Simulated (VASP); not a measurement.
# PbO (F-43m) in VASP: G0W0 quasiparticle levels with PBE

Aim: the G0W0 quasiparticle levels of PbO with PBE.

Everything below comes from runs of VASP 6.6.1. Logs are shortened: lines on timing, memory, paths and dates and some standing lists are left out, and cuts for length are marked.

**1. The cell of the first run**

Symmetry: F-43m, No. 216, cubic system. The conventional cell has a = 5.598 Å, b = 5.598 Å, c = 5.598 Å, α = 90.00°, β = 90.00°, γ = 90.00°. Within 3.2 Å of Pb (site symmetry -43m) lie 4 O at 2.42 Å. O (site symmetry -43m) has 4 Pb at 2.42 Å within 3.2 Å.

**2. G0W0 quasiparticle levels, PBE**

The input, POSCAR:

```
PbO
1.0
    0.0000000000      2.7987768025      2.7987768025
    2.7987768025      0.0000000000      2.7987768025
    2.7987768025      2.7987768025      0.0000000000
Pb O
1 1
Direct
    0.0000000000      0.0000000000      0.0000000000
    0.2500000000      0.2500000000      0.2500000000
```

The input, INCAR.step1:

```
SYSTEM = PbO
ALGO = Normal
EDIFF = 1E-8
ENCUT = 500
GGA = PE
ISMEAR = 0
LASPH = .TRUE.
LCHARG = .FALSE.
LREAL = .FALSE.
LWAVE = .TRUE.
NELM = 60
PREC = Accurate
SIGMA = 0.01
```

The input, INCAR.step2:

```
SYSTEM = PbO
ALGO = Exact
EDIFF = 1E-8
ENCUT = 500
GGA = PE
ISMEAR = 0
ISTART = 1
LASPH = .TRUE.
LCHARG = .FALSE.
LOPTICS = .TRUE.
LREAL = .FALSE.
LWAVE = .TRUE.
NBANDS = 125
NELM = 1
PREC = Accurate
SIGMA = 0.01
```

The input, INCAR.step3:

```
SYSTEM = PbO
ALGO = EVGW0
EDIFF = 1E-8
ENCUT = 500
ENCUTGW = 100.0
GGA = PE
ISMEAR = 0
ISTART = 1
LASPH = .TRUE.
LCHARG = .FALSE.
LREAL = .FALSE.
LWAVE = .FALSE.
NBANDS = 125
NBANDSGW = 19
NELMGW = 1
NOMEGA = 48
PREC = Accurate
PRECFOCK = Fast
SIGMA = 0.01
```

The input, KPOINTS:

```
k-points
0
G
  2 2 2
  0 0 0
```

Potentials or basis: VASP PAW PBE potentials, release 64 (Pb_d_GW, O_GW).

On the command line:

```sh
> cat potpaw_PBE.64/Pb_d_GW/POTCAR potpaw_PBE.64/O_GW/POTCAR > POTCAR
> cp INCAR.step1 INCAR
> mpirun -np 1 vasp_std > vasp.out
> cp INCAR.step2 INCAR
> mpirun -np 1 vasp_std > vasp.out
> cp INCAR.step3 INCAR
> mpirun -np 1 vasp_std > vasp.out
```

OUTCAR:

```text
SYSTEM = PbO
   EDIFF = 1E-8
   ENCUT = 500
   ENCUTGW = 100.0
   GGA = PE
   ISMEAR = 0
   ISTART = 1
   LASPH = .TRUE.
   LREAL = .FALSE.
   NELMGW = 1
   PREC = Accurate
   PRECFOCK = Fast

 ion  position               nearest neighbor table
   1  0.000  0.000  0.000-   2 2.42   2 2.42   2 2.42   2 2.42
   2  0.250  0.250  0.250-   1 2.42   1 2.42   1 2.42   1 2.42

  LATTYP: Found a face centered cubic cell.
 ALAT       =     5.5975536050

  Lattice vectors:

 A1 = (   0.0000000000,   2.7987768025,   2.7987768025)
 A2 = (   2.7987768025,   0.0000000000,   2.7987768025)
 A3 = (   2.7987768025,   2.7987768025,   0.0000000000)

Analysis of symmetry for initial positions (statically):
=====================================================================
 Subroutine PRICEL returns:
 Original cell was already a primitive cell.

 Routine SETGRP: Setting up the symmetry group for a
 face centered cubic supercell.

 Subroutine GETGRP returns: Found 24 space group operations
 (whereof 24 operations were pure point group operations)
 out of a pool of 48 trial point group operations.

The static configuration has the point symmetry T_d .

Analysis of symmetry for dynamics (positions and initial velocities):
=====================================================================
 Subroutine PRICEL returns:
 Original cell was already a primitive cell.

 Routine SETGRP: Setting up the symmetry group for a
 face centered cubic supercell.

 Subroutine GETGRP returns: Found 24 space group operations
 (whereof 24 operations were pure point group operations)
 out of a pool of 48 trial point group operations.

The dynamic configuration has the point symmetry T_d .

 Subroutine INISYM returns: Found 24 space group operations
 (whereof 24 operations are pure point group operations),
 and found     1 'primitive' translations

----------------------------------------------------------------------------------------

                                     Primitive cell

  volume of cell :      43.8465

  direct lattice vectors                    reciprocal lattice vectors
     0.000000000  2.798776802  2.798776802    -0.178649473  0.178649473  0.178649473
     2.798776802  0.000000000  2.798776802     0.178649473 -0.178649473  0.178649473
     2.798776802  2.798776802  0.000000000     0.178649473  0.178649473 -0.178649473

  length of vectors
     3.958068112  3.958068112  3.958068112     0.309429963  0.309429963  0.309429963

  position of ions in fractional coordinates (direct lattice)
     0.000000000  0.000000000  0.000000000
     0.250000000  0.250000000  0.250000000

  ion indices of the primitive-cell ions
   primitive index   ion index
                 1           1
                 2           2

----------------------------------------------------------------------------------------

 KPOINTS: k-points

Automatic generation of k-mesh.
 Grid dimensions read from file:
 generate k-points for:    2    2    2

 Generating k-lattice:

  Cartesian coordinates                     Fractional coordinates (reciprocal lattice)
    -0.089324736  0.089324736  0.089324736     0.500000000  0.000000000  0.000000000
     0.089324736 -0.089324736  0.089324736     0.000000000  0.500000000  0.000000000
     0.089324736  0.089324736 -0.089324736     0.000000000  0.000000000  0.500000000

  Length of vectors
     0.154714982  0.154714982  0.154714982

  Shift w.r.t. Gamma in fractional coordinates (k-lattice)
     0.000000000  0.000000000  0.000000000

 Subroutine IBZKPT returns following result:
 ===========================================

 Found      3 irreducible k-points:

 Following reciprocal coordinates:
            Coordinates               Weight
  0.000000  0.000000  0.000000      1.000000
  0.500000  0.000000  0.000000      4.000000
  0.500000  0.500000  0.000000      3.000000
   k-points           NKPTS =      3   k-points in BZ     NKDIM =      8   number of bands    NBANDS=    125
   number of dos      NEDOS =    301   number of ions     NIONS =      2
   total plane-waves  NPLWV =  27000
   dimension x,y,z NGX =    30 NGY =   30 NGZ =   30
   dimension x,y,z NGXF=    60 NGYF=   60 NGZF=   60
   ions per type =               1   1
   NGX,Y,Z   is equivalent  to a cutoff of  12.60, 12.60, 12.60 a.u.
   NGXF,Y,Z  is equivalent  to a cutoff of  25.20, 25.20, 25.20 a.u.
 SYSTEM =  PbO
   PREC   = accura    normal or accurate (medium, high low for compatibility)
   ISTART =      1    job   : 0-new  1-cont  2-samecut
   ICHARG =      0    charge: 1-file 2-atom 10-const
   ISPIN  =      1    spin polarized calculation?
   LNONCOLLINEAR =      F non collinear calculations
   LSORBIT =      F    spin-orbit coupling
   LASPH  =      T    aspherical Exc in radial PAW
   ENCUT  =  500.0 eV  36.75 Ry    6.06 a.u.   7.22  7.22  7.22*2*pi/ulx,y,z
   NELM   =     60;   NELMIN=  2; NELMDL=  0     # of ELM steps
   EDIFF  = 0.1E-07   stopping-criterion for ELM
   LREAL  =      F    real-space projection
   EDIFFG = 0.1E-06   stopping-criterion for IOM
   NSW    =      0    number of steps for IOM
   IBRION =     -1    ionic relax: 0-MD 1-quasi-New 2-CG
   NFREE  =      0    steps in history (QN), initial steepest desc. (CG)
   ISIF   =      0    stress and relaxation
   ISYM   =      3    0-nonsym 1-usesym 2-fastsym
   POTIM  = 0.5000    time-step for ionic-motion
   TEBEG  =    0.0;   TEEND  =   0.0 temperature during run
   PSTRESS=    0.0 pullay stress
   NELECT =      22.0000    total number of electrons
   NUPDOWN=      -1.0000    fix difference up-down
   EMIN   =  10.00;   EMAX   =-10.00  energy-range for DOS
   EFERMI =   0.00;   METHOD = LEGACY
   ISMEAR =     0;   SIGMA  =   0.01  broadening in eV -4-tet -1-fermi 0-gaus
   EFERMI_NEDOS =   21; number of points for ismear=-14 and -15
   IALGO  =     38    algorithm
   IMIX   =      4    mixing-type and parameters
     AMIX     =   0.40;   BMIX     =  1.00
     AMIX_MAG =   1.60;   BMIX_MAG =  1.00
  volume/ion in A,a.u.               =      21.92       147.95
  Fermi-wavevector in a.u.,A,eV,Ry     =   1.300881  2.458308 23.025010  1.692291
  Thomas-Fermi vector in A             =   2.432051
   LORBIT       =      0    0 simple, 1 ext, 2 COOP (PROOUT), +10 PAW based schemes
   GGA     = PE    functional components
   LHFCALC =     T    Hartree Fock is set to
   PRECFOCK=fast      Normal, Fast or Accurate (Low or Medium for compatibility)
   ENCUT4O =  -1.0   cutoff for four orbital integrals eV
   NKREDX  =     1    reduce k-point grid by
   NKREDY  =     1    reduce k-point grid by
   NKREDZ  =     1    reduce k-point grid by
   AEXX    =    1.0000 exact exchange contribution
   HFSCREEN=    0.0000 screening length (either q_TF or 0.3 A-1)
   HFSCREENC=   0.0000 screening length for correlation (either q_TF or 0.3 A-1)
   ENCUTFOCK=  -1.0 apply spherical cutoff to Coloumb kernel
   IVDW    =     0    specifies the selected vdW correction
   LEPSILON=     F    determine dielectric tensor
   LRPA    =     F    only Hartree local field effects (RPA)
   LRPAFORCE           =     F    calculate RPA forces
   ENCUTGW             = 100.0    cutoff for response function in eV
   ENCUTGWSOFT         =  80.0    soft cutoff for Coulomb kernel in GW response function in eV
   ENCUTLF             =  -1.0    cutoff for local field effects
   NELMGW              =     1    number of iterations in solving QP/BSE equation
   NELMHF              =     1    number of iterations in the inner HF iteration
   NKREDLFX            =     1    NKREDLFY  =   1   NKREDLFZ  =   1
 non-spin polarized calculation
 Gauss-broadening in eV      SIGMA  =   0.01
  energy-cutoff  :      500.00
  volume of cell :       43.85
 maximum number of plane-waves:      1139
 NGX is ok and might be reduce to    30
  NGX = 16; NGY = 16; NGZ = 16
   NGX = 15   NGY = 15   NGZ = 15
 maximum number of plane-waves:       113
 NGX is ok and might be reduce to    14

 QP shifts <psi_nk| G(iteration)W_0 |psi_nk>: iteration 1
 for sc-GW calculations column KS-energies equals QP-energies in previous step
 and V_xc(KS)=  KS-energies - (<T + V_ion + V_H > + <T+V_H+V_ion>^1  + <V_x>^1)

 k-point   1 :       0.0000    0.0000    0.0000
  band No.  KS-energies  QP-energies   sigma(KS)   V_xc(KS)     V^pw_x(r,r')   Z            occupation Imag(sigma)

      1    -136.6164    -164.6313     -29.5258       5.4438     -36.2144       0.8011       2.0000       1.2292
      2     -15.4248     -17.6023     -21.3073     -18.4369     -29.7742       0.7586       2.0000       2.6285
      3     -14.0535     -23.2794     -21.1366      -9.9271     -25.3936       0.8230       2.0000       1.0776
      4     -14.0535     -23.2794     -21.1366      -9.9271     -25.3936       0.8230       2.0000       1.0776
      5     -14.0535     -23.2794     -21.1366      -9.9271     -25.3936       0.8230       2.0000       1.0776
      6     -13.9506     -23.2165     -21.1703      -9.8609     -25.3478       0.8193       2.0000       1.0001
[... 11 lines left out ...]
     18      14.4129      14.7219      -6.7221      -7.0782      -2.3144       0.8678       0.0000      -1.0506
     19      15.9287      16.2351      -5.6243      -5.9762      -1.3861       0.8706       0.0000      -1.0154

 k-point   2 :       0.5000    0.0000    0.0000
  band No.  KS-energies  QP-energies   sigma(KS)   V_xc(KS)     V^pw_x(r,r')   Z            occupation Imag(sigma)

      1    -136.6163    -164.6171     -29.5252       5.4450     -36.2143       0.8007       2.0000       1.2290
      2     -15.5445     -19.2731     -21.4983     -16.6370     -29.1542       0.7670       2.0000       2.2958
      3     -14.0249     -23.2575     -21.1347      -9.8994     -25.3621       0.8217       2.0000       1.0516
      4     -14.0249     -23.2575     -21.1347      -9.8994     -25.3621       0.8217       2.0000       1.0516
      5     -13.9114     -23.1996     -21.2260      -9.8830     -25.4179       0.8188       2.0000       1.0036
      6     -13.9114     -23.1996     -21.2260      -9.8830     -25.4179       0.8188       2.0000       1.0036
[... 11 lines left out ...]
     18      14.9516      15.5185      -8.2633      -8.9178      -3.9487       0.8661       0.0000      -0.9667
     19      18.4688      19.3689      -8.0324      -9.0764      -3.4329       0.8622       0.0000      -1.0731

 k-point   3 :       0.5000    0.5000    0.0000
  band No.  KS-energies  QP-energies   sigma(KS)   V_xc(KS)     V^pw_x(r,r')   Z            occupation Imag(sigma)

      1    -136.6163    -164.6630     -29.5249       5.4447     -36.2142       0.8020       2.0000       1.2289
      2     -15.5741     -19.6368     -21.5473     -16.2702     -29.0375       0.7699       2.0000       2.2273
      3     -14.0192     -23.2315     -21.0731      -9.8482     -25.2712       0.8207       2.0000       1.0307
      4     -13.9158     -23.2166     -21.2583      -9.9188     -25.4813       0.8202       2.0000       1.0268
      5     -13.9158     -23.2166     -21.2583      -9.9188     -25.4813       0.8202       2.0000       1.0268
      6     -13.9061     -23.1854     -21.2142      -9.8681     -25.3904       0.8178       2.0000       0.9940
[... 11 lines left out ...]
     18      18.5285      19.3780      -7.8561      -8.8358      -3.3386       0.8671       0.0000      -1.0529
     19      18.5285      19.3780      -7.8561      -8.8358      -3.3386       0.8671       0.0000      -1.0529
```

It took 60 s on 1 thread of Intel Xeon 8259CL, shared host; peak memory 0.28 GiB.

Results:

```
Band gap on the k mesh, mean-field level : 0.67 eV, direct
Quasiparticle gap                        : 1.61 eV
Least direct quasiparticle gap           : 1.61 eV
```

Caveat: the k points lie up to 0.97 Å⁻¹ apart; screening cutoff and mesh are small and nothing is extrapolated, so the quasiparticle values aren't converged; spin-orbit coupling is left out, which moves the levels of the heavy elements.

A second look at the settings:

The output of the VASP run above holds a warning:

```
Automatic setting of frequency mesh for GW failed. Frequency mesh
properly not suitable for determining QP energies. Consider
increasing number of kpoints.
```

The frequency grid, with NOMEGA = 48 and OMEGAMAX left to VASP, is too coarse for a Kohn–Sham gap of 0.67 eV. The warning speaks of k-points, but it appears when OMEGAMAX/NOMEGA is more than about half the Kohn–Sham gap, and a denser frequency grid ends it on the same k mesh.

So the calculation was run again with these lines in the INCAR, and nothing else changed:

```
NOMEGA = 112
OMEGAMAX = 30
```

The warning no longer appears. A third run, with NOMEGA = 208, tests whether that is enough.

|  | first run | second run | third run |
| --- | --- | --- | --- |
| quasiparticle gap (eV) | 1.61 | 0.37 | 0.33 |

The coarse grid made the gap 1.24 eV wider than the second run's. Refining further moves it by only 0.04 eV, so about 0.33 eV is the value to keep from these settings. The k mesh, the bands and the response cutoff are unchanged, so this says nothing about their convergence.

All runs used VASP 6.6.1, the later ones in a build with local bug fixes that don't change this comparison. The second took 27 s on one core of an Intel Xeon 6975P-C, on a shared host.
